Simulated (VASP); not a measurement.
# K3TaO3 (P6/mmm) in VASP: a series of runs

K3TaO3 is run at these levels: PBE; tasks: single point, relaxation of cell and atoms.

Everything below comes from runs of VASP 6.6.1. Logs are shortened: lines on timing, memory, paths and dates and some standing lists are left out, and cuts for length are marked.

## (1) The cell of the first run

The structure is hexagonal, space group P6/mmm (No. 191). Conventional cell: a = 7.779 Å, b = 7.779 Å, c = 4.408 Å, α = 90.00°, β = 90.00°, γ = 120.00°. K (site symmetry mmm) has 2 O at 2.20 Å within 2.9 Å. Ta (site symmetry 6/mmm) has 6 K at 3.89 Å and 2 Ta at 4.41 Å and 12 O at 4.47 Å within 5.1 Å. O (site symmetry mmm) has 2 K at 2.20 Å within 2.9 Å.

The cell was built from a structure type or drawn by symmetry, and may not be a known phase.

## (2) Single point, PBE

Contents of INCAR:

```
  PREC = Accurate
  ENCUT = 520
  EDIFF = 1E-7
  ISMEAR = 0
  SIGMA = 0.15
  LREAL = False
  LASPH = True
  NELM = 100
  ALGO = Normal
  ISIF = 2
  LWAVE = False
  LCHARG = False
  GGA = PE
  NBANDS = 37
```

Contents of KPOINTS:

```
Automatic mesh
0
Gamma
  2 2 3
```

Contents of POSCAR:

```
K3TaO3
1.0
    7.7793338262      0.0000000000      0.0000000000
   -3.8896669131      6.7371007180      0.0000000000
    0.0000000000      0.0000000000      4.4076077200
K Ta O
3 1 3
Direct
    0.5000000000      0.0000000000      0.5000000000
    0.0000000000      0.5000000000      0.5000000000
    0.5000000000      0.5000000000      0.5000000000
    0.0000000000      0.0000000000      0.5000000000
    0.5000000000      0.0000000000      0.0000000000
    0.0000000000      0.5000000000      0.0000000000
    0.5000000000      0.5000000000      0.0000000000
```

Potentials or basis: VASP PAW PBE potentials, release 64 (K_sv, Ta_pv, O).

On the command line:

```sh
cat potpaw_PBE.64/K_sv/POTCAR potpaw_PBE.64/Ta_pv/POTCAR potpaw_PBE.64/O/POTCAR > POTCAR
mpirun -np 1 vasp_std > vasp.out
```

OUTCAR:

```text
PREC = Accurate
   ENCUT = 520
   EDIFF = 1E-7
   ISMEAR = 0
   LREAL = False
   LASPH = True
   NELM = 100
   ISIF = 2
   GGA = PE

 ion  position               nearest neighbor table
   1  0.500  0.000  0.500-   5 2.20   5 2.20
   2  0.000  0.500  0.500-   6 2.20   6 2.20
   3  0.500  0.500  0.500-   7 2.20   7 2.20
   4  0.000  0.000  0.500-
   5  0.500  0.000  0.000-   1 2.20   1 2.20
   6  0.000  0.500  0.000-   2 2.20   2 2.20
   7  0.500  0.500  0.000-   3 2.20   3 2.20

  LATTYP: Found a hexagonal cell.
 ALAT       =     7.7793338262
 C/A-ratio  =     0.5665790694

  Lattice vectors:

 A1 = (   7.7793338262,   0.0000000000,   0.0000000000)
 A2 = (  -3.8896669131,   6.7371007180,   0.0000000000)
 A3 = (   0.0000000000,   0.0000000000,   4.4076077200)

Analysis of symmetry for initial positions (statically):
=====================================================================
 Subroutine PRICEL returns:
 Original cell was already a primitive cell.

 Routine SETGRP: Setting up the symmetry group for a
 hexagonal supercell.

 Subroutine GETGRP returns: Found 24 space group operations
 (whereof 24 operations were pure point group operations)
 out of a pool of 24 trial point group operations.

The static configuration has the point symmetry D_6h.

Analysis of symmetry for dynamics (positions and initial velocities):
=====================================================================
 Subroutine PRICEL returns:
 Original cell was already a primitive cell.

 Routine SETGRP: Setting up the symmetry group for a
 hexagonal supercell.

 Subroutine GETGRP returns: Found 24 space group operations
 (whereof 24 operations were pure point group operations)
 out of a pool of 24 trial point group operations.

The dynamic configuration has the point symmetry D_6h.

 Subroutine INISYM returns: Found 24 space group operations
 (whereof 24 operations are pure point group operations),
 and found     1 'primitive' translations

----------------------------------------------------------------------------------------

                                     Primitive cell

  volume of cell :     231.0034

  direct lattice vectors                    reciprocal lattice vectors
     7.779333826  0.000000000  0.000000000     0.128545711  0.074215901  0.000000000
    -3.889666913  6.737100718  0.000000000     0.000000000  0.148431802  0.000000000
     0.000000000  0.000000000  4.407607720     0.000000000  0.000000000  0.226880445

  length of vectors
     7.779333826  7.779333826  4.407607720     0.148431802  0.148431802  0.226880445

  position of ions in fractional coordinates (direct lattice)
     0.500000000  0.000000000  0.500000000
     0.000000000  0.500000000  0.500000000
     0.500000000  0.500000000  0.500000000
     0.000000000  0.000000000  0.500000000
     0.500000000  0.000000000  0.000000000
     0.000000000  0.500000000  0.000000000
     0.500000000  0.500000000  0.000000000

  ion indices of the primitive-cell ions
   primitive index   ion index
                 1           1
                 2           2
                 3           3
                 4           4
                 5           5
                 6           6
                 7           7

----------------------------------------------------------------------------------------

 KPOINTS: Automatic mesh

Automatic generation of k-mesh.
 Grid dimensions read from file:
 generate k-points for:    2    2    3

 Generating k-lattice:

  Cartesian coordinates                     Fractional coordinates (reciprocal lattice)
     0.064272856  0.037107951  0.000000000     0.500000000  0.000000000  0.000000000
     0.000000000  0.074215901  0.000000000     0.000000000  0.500000000  0.000000000
     0.000000000  0.000000000  0.075626815     0.000000000  0.000000000  0.333333333

  Length of vectors
     0.074215901  0.074215901  0.075626815

  Shift w.r.t. Gamma in fractional coordinates (k-lattice)
     0.000000000  0.000000000  0.000000000

 Subroutine IBZKPT returns following result:
 ===========================================

 Found      4 irreducible k-points:

 Following reciprocal coordinates:
            Coordinates               Weight
  0.000000  0.000000  0.000000      1.000000
  0.500000 -0.000000  0.000000      3.000000
  0.000000  0.000000  0.333333      2.000000
  0.500000 -0.000000  0.333333      6.000000
   k-points           NKPTS =      4   k-points in BZ     NKDIM =      4   number of bands    NBANDS=     37
   number of dos      NEDOS =    301   number of ions     NIONS =      7
   total plane-waves  NPLWV = 129600
   dimension x,y,z NGX =    60 NGY =   60 NGZ =   36
   dimension x,y,z NGXF=   120 NGYF=  120 NGZF=   72
   ions per type =               3   1   3
   NGX,Y,Z   is equivalent  to a cutoff of  12.82, 12.82, 13.58 a.u.
   NGXF,Y,Z  is equivalent  to a cutoff of  25.64, 25.64, 27.16 a.u.
 SYSTEM =  unknown system
   PREC   = accura    normal or accurate (medium, high low for compatibility)
   ISTART =      0    job   : 0-new  1-cont  2-samecut
   ICHARG =      2    charge: 1-file 2-atom 10-const
   ISPIN  =      1    spin polarized calculation?
   LNONCOLLINEAR =      F non collinear calculations
   LSORBIT =      F    spin-orbit coupling
   LASPH  =      T    aspherical Exc in radial PAW
   ENCUT  =  520.0 eV  38.22 Ry    6.18 a.u.  14.46 14.46  8.20*2*pi/ulx,y,z
   NELM   =    100;   NELMIN=  2; NELMDL= -5     # of ELM steps
   EDIFF  = 0.1E-06   stopping-criterion for ELM
   LREAL  =      F    real-space projection
   EDIFFG = 0.1E-05   stopping-criterion for IOM
   NSW    =      0    number of steps for IOM
   IBRION =     -1    ionic relax: 0-MD 1-quasi-New 2-CG
   NFREE  =      0    steps in history (QN), initial steepest desc. (CG)
   ISIF   =      2    stress and relaxation
   ISYM   =      2    0-nonsym 1-usesym 2-fastsym
   POTIM  = 0.5000    time-step for ionic-motion
   TEBEG  =    0.0;   TEEND  =   0.0 temperature during run
   PSTRESS=    0.0 pullay stress
   NELECT =      56.0000    total number of electrons
   NUPDOWN=      -1.0000    fix difference up-down
   EMIN   =  10.00;   EMAX   =-10.00  energy-range for DOS
   EFERMI =   0.00;   METHOD = LEGACY
   ISMEAR =     0;   SIGMA  =   0.15  broadening in eV -4-tet -1-fermi 0-gaus
   EFERMI_NEDOS =   21; number of points for ismear=-14 and -15
   IALGO  =     38    algorithm
   IMIX   =      4    mixing-type and parameters
     AMIX     =   0.40;   BMIX     =  1.00
     AMIX_MAG =   1.60;   BMIX_MAG =  1.00
  volume/ion in A,a.u.               =      33.00       222.70
  Fermi-wavevector in a.u.,A,eV,Ry     =   1.020778  1.928991 14.177109  1.041988
  Thomas-Fermi vector in A             =   2.154366
   LORBIT       =      0    0 simple, 1 ext, 2 COOP (PROOUT), +10 PAW based schemes
   GGA     = PE    functional components
   LHFCALC =     F    Hartree Fock is set to
   AEXX    =    0.0000 exact exchange contribution
   IVDW    =     0    specifies the selected vdW correction
   LEPSILON=     F    determine dielectric tensor
   LRPA    =     F    only Hartree local field effects (RPA)
 non-spin polarized calculation
 Gauss-broadening in eV      SIGMA  =   0.15
  energy-cutoff  :      520.00
  volume of cell :      231.00
 maximum number of plane-waves:      6232
 NGX is ok and might be reduce to    60
   NGX = 29   NGY = 29   NGZ = 17

 number of electron      55.9999986 magnetization

 Free energy of the ion-electron system (eV)
  ---------------------------------------------------
  ext. energy  EPLUGINS =         0.00000000
  ---------------------------------------------------
  free energy    TOTEN  =       -21.28102935 eV

  energy without entropy =      -21.02807161  energy(sigma->0) =      -21.15455048

 E-fermi :  -1.5384     XC(G=0):  -6.9543

 val. band max:       -1.5433734927   @ k =   0.0000   0.0000   0.0000
 cond. band min:      -1.5357998070   @ k =   0.0000   0.0000   0.3333
 fundamental gap:      0.0075736858
 Fermi energy:        -1.5383934529

 k-point     1 :       0.0000    0.0000    0.0000
  band No.  band energies     occupation
      1     -37.6412      2.00000
      2     -37.5143      2.00000
      3     -37.5143      2.00000
      4     -30.2020      2.00000
      5     -30.1780      2.00000
      6     -30.1780      2.00000
[... 29 lines left out ...]
     36       2.2509      0.00000
     37       4.2084      0.00000

 k-point     2 :       0.5000   -0.0000    0.0000
  band No.  band energies     occupation
      1     -37.6412      2.00000
      2     -37.5143      2.00000
      3     -37.5143      2.00000
      4     -30.1940      2.00000
      5     -30.1860      2.00000
      6     -30.1780      2.00000
[... 29 lines left out ...]
     36       3.6094      0.00000
     37       3.6835      0.00000

 k-point     3 :       0.0000    0.0000    0.3333
  band No.  band energies     occupation
      1     -37.6445      2.00000
      2     -37.5141      2.00000
      3     -37.5141      2.00000
      4     -30.1864      2.00000
      5     -30.1628      2.00000
      6     -30.1628      2.00000
[... 29 lines left out ...]
     36       2.0840      0.00000
     37       2.7710      0.00000

 k-point     4 :       0.5000   -0.0000    0.3333
  band No.  band energies     occupation
      1     -37.6445      2.00000
      2     -37.5141      2.00000
      3     -37.5141      2.00000
      4     -30.1785      2.00000
      5     -30.1707      2.00000
      6     -30.1627      2.00000
[... 29 lines left out ...]
     36       1.7392      0.00000
     37       4.0147      0.00000

------------------------ aborting loop because EDIFF is reached ----------------------------------------

  FORCE on cell =-STRESS in cart. coord.  units (eV):
  Direction    XX          YY          ZZ          XY          YZ          ZX
  --------------------------------------------------------------------------------------
  -------------------------------------------------------------------------------------
  Total        1.0090858      1.0090858      1.1006319      0.0000000      0.0000000      0.0000000
  in kB        6.9987467      6.9987467      7.6336860      0.0000000      0.0000000      0.0000000
  external PRESSURE =       7.2103931 kB  Pullay stress =       0.0000000 kB

 VOLUME and BASIS-vectors are now :
 -----------------------------------------------------------------------------
  energy-cutoff  :      520.00
  volume of cell :      231.00
      direct lattice vectors                 reciprocal lattice vectors
     7.779333826  0.000000000  0.000000000     0.128545711  0.074215901  0.000000000
    -3.889666913  6.737100718  0.000000000     0.000000000  0.148431802  0.000000000
     0.000000000  0.000000000  4.407607720     0.000000000  0.000000000  0.226880445

 POSITION                                       TOTAL-FORCE (eV/Angst)
 -----------------------------------------------------------------------------------
      3.88967      0.00000      2.20380        -0.000000      0.000000      0.000000
     -1.94483      3.36855      2.20380        -0.000000      0.000000      0.000000
      1.94483      3.36855      2.20380        -0.000000      0.000000      0.000000
      0.00000      0.00000      2.20380        -0.000000      0.000000      0.000000
      3.88967      0.00000      0.00000        -0.000000      0.000000      0.000000
     -1.94483      3.36855      0.00000        -0.000000      0.000000      0.000000
      1.94483      3.36855      0.00000         0.000000      0.000000      0.000000
 -----------------------------------------------------------------------------------
    total drift:                                0.000000     -0.000000     -0.000000

  FREE ENERGIE OF THE ION-ELECTRON SYSTEM (eV)
  ---------------------------------------------------
  free  energy   TOTEN  =       -21.2810293467 eV

  energy  without entropy=      -21.0280716143  energy(sigma->0) =      -21.15455048
```

Wall time 1.7 min (1 thread of Intel Xeon 6975P-C (Granite Rapids), shared host); peak memory 0.35 GiB.

Results:

| Quantity | Value |
| --- | --- |
| Free energy | -21.2810 eV |
| Pressure | 0.7 GPa |
| Band gap on the k mesh | zero (bands 28 and 29 overlap by 0.18 eV) |

Caveat: the k points lie up to 0.48 Å⁻¹ apart; spin-orbit coupling is left out, which moves the levels of the heavy elements.

## (3) Relaxation of cell and atoms, PBE

This run uses another cell than the first one, of 25.62 Å³/atom.

Contents of INCAR:

```
SYSTEM = K3TaO3
PREC = Accurate ; ENCUT = 600
EDIFF = 1E-7 ; ISMEAR = 0
SIGMA = 0.15 ; LREAL = .False.
LASPH = .True. ; NELM = 60
ALGO = Normal ; ISIF = 3
LWAVE = .False. ; LCHARG = .False.
GGA = PE ; IBRION = 2
NSW = 36 ; EDIFFG = -0.08
```

Contents of KPOINTS:

```
regular mesh
0
Gamma
  2 2 3
  0 0 0
```

POSCAR: that of step 2 with these lines changed.

```diff
@@ -2,5 +2,5 @@
 1.0
-    7.7793338262      0.0000000000      0.0000000000
-   -3.8896669131      6.7371007180      0.0000000000
-    0.0000000000      0.0000000000      4.4076077200
+    6.3544578200      0.0000000000      0.0000000000
+   -3.1772289100      5.5031219000      0.0000000000
+    0.0000000000      0.0000000000      5.1284649800
 K Ta O
```

Potentials or basis: VASP PAW PBE potentials, release 64 (K_sv, Ta_pv, O).

On the command line:

```sh
cat potpaw_PBE.64/K_sv/POTCAR potpaw_PBE.64/Ta_pv/POTCAR potpaw_PBE.64/O/POTCAR > POTCAR
mpirun -np 1 vasp_std > vasp.out
```

Run time: 11 min. Hardware: 1 thread of Intel Xeon 6975P-C (Granite Rapids), shared host; peak memory 0.37 GiB.

The run converged. Its results:

```
Free energy                           : -21.1828 eV
Relaxed volume                        : 32.84 Å³/atom
Relaxed cell                          : a = 7.725 Å, b = 7.725 Å, c = 4.448 Å, α = 90.00°, β = 90.00°, γ = 120.00°
Space group after relaxing (to 0.1 Å) : P6/mmm (No. 191)
Energy gained by relaxing             : 231.3 meV/atom
Ionic steps                           : 11
Pressure after relaxing               : 0.0 GPa
Band gap on the k mesh                : zero (bands 28 and 29 overlap by 0.19 eV)
```

Stress tensor (GPa, compression positive):
```
 0.15  0.00  0.00
 0.00  0.15  0.00
 0.00  0.00 -0.37
```

The path:
```tsv
step	energy change (eV)	largest force (eV/Å)	pressure (GPa)	volume (Å³)
1	0.0000	0.0000	0.25	179.34
2	-0.8081	0.0000	1.89	179.64
3	-1.0507	0.0000	2.70	178.75
4	0.7321	0.0000	12.93	173.66
5	-1.0813	0.0000	2.76	178.49
6	-0.8843	0.0000	5.92	176.55
7	-1.1122	0.0000	3.00	178.11
8	-1.0806	0.0000	4.21	177.40
9	-1.1162	0.0000	3.40	177.85
10	-1.4138	0.0000	1.91	195.93
11	-1.6191	0.0000	-0.02	229.85
```

Final structure:
```
CELL_PARAMETERS angstrom
7.72480 0.00000 0.00000
-3.86240 6.68988 0.00000
0.00000 0.00000 4.44778
ATOMIC_POSITIONS crystal
K 0.50000 0.00000 0.50000
K 0.00000 0.50000 0.50000
K 0.50000 0.50000 0.50000
Ta 0.00000 0.00000 0.50000
O 0.50000 0.00000 0.00000
O 0.00000 0.50000 0.00000
O 0.50000 0.50000 0.00000
```

Levels at points of the mesh, in eV from the Fermi level:
| k point | band 26 | band 27 | band 28 | band 29 | band 30 | band 31 |
| --- | --- | --- | --- | --- | --- | --- |
| (0.00, 0.00, 0.00) | -0.07 | 0.00 | 0.00 | 0.26 | 0.31 | 0.31 |
| (0.50, 0.00, 0.00) | -0.03 | 0.09 | 0.19 | 0.22 | 0.27 | 0.29 |

Caveat: the k points lie up to 0.47 Å⁻¹ apart in the final cell; the volume moved by over 15 % at a fixed basis, so the end points are rough; spin-orbit coupling is left out, which moves the levels of the heavy elements.

The «fundamental gap» in VASP's log is the distance between the sampled levels on either side of the Fermi energy, which even a metal has on a finite mesh.

Checking the settings:

The output of one of the VASP runs behind these results (K3TaO3, PBE, 2×2×3 mesh) holds a warning:

```
Your highest band is occupied at some k-points! Unless you are
performing a calculation for an insulator or semiconductor, without
unoccupied bands, you have included TOO FEW BANDS!! Please increase
the parameter NBANDS in file INCAR to ensure that the highest band
is unoccupied at all k-points. It is always recommended to include
a few unoccupied bands to accelerate the convergence of
molecular-dynamics runs (even for insulators or semiconductors),
since the presence of unoccupied bands improves wavefunction
prediction and helps to suppress 'band-crossings'.
```

With 33 bands the highest one wasn't always empty. A run without an empty band can't tell whether further states should be occupied, and if they should, its results are off.

So the calculation was run again with this line in the INCAR, and nothing else changed:

```
NBANDS = 47
```

The warning no longer appears.

|  | first run | second run |
| --- | --- | --- |
| energy per atom, σ → 0 (eV) | -3.0078 | -3.0078 |
| relaxed volume per atom (Å³) | 32.84 | 32.86 |
| relaxed length of the first cell vector (Å) | 7.725 | 7.727 |
| relaxed length of the third cell vector (Å) | 4.448 | 4.448 |

Here the values hardly move, which could only be known by checking.

Both runs used VASP 6.6.1, the later one in a build with local bug fixes. The second took 11 min on one core of an Intel Xeon 6975P-C, on a shared host.
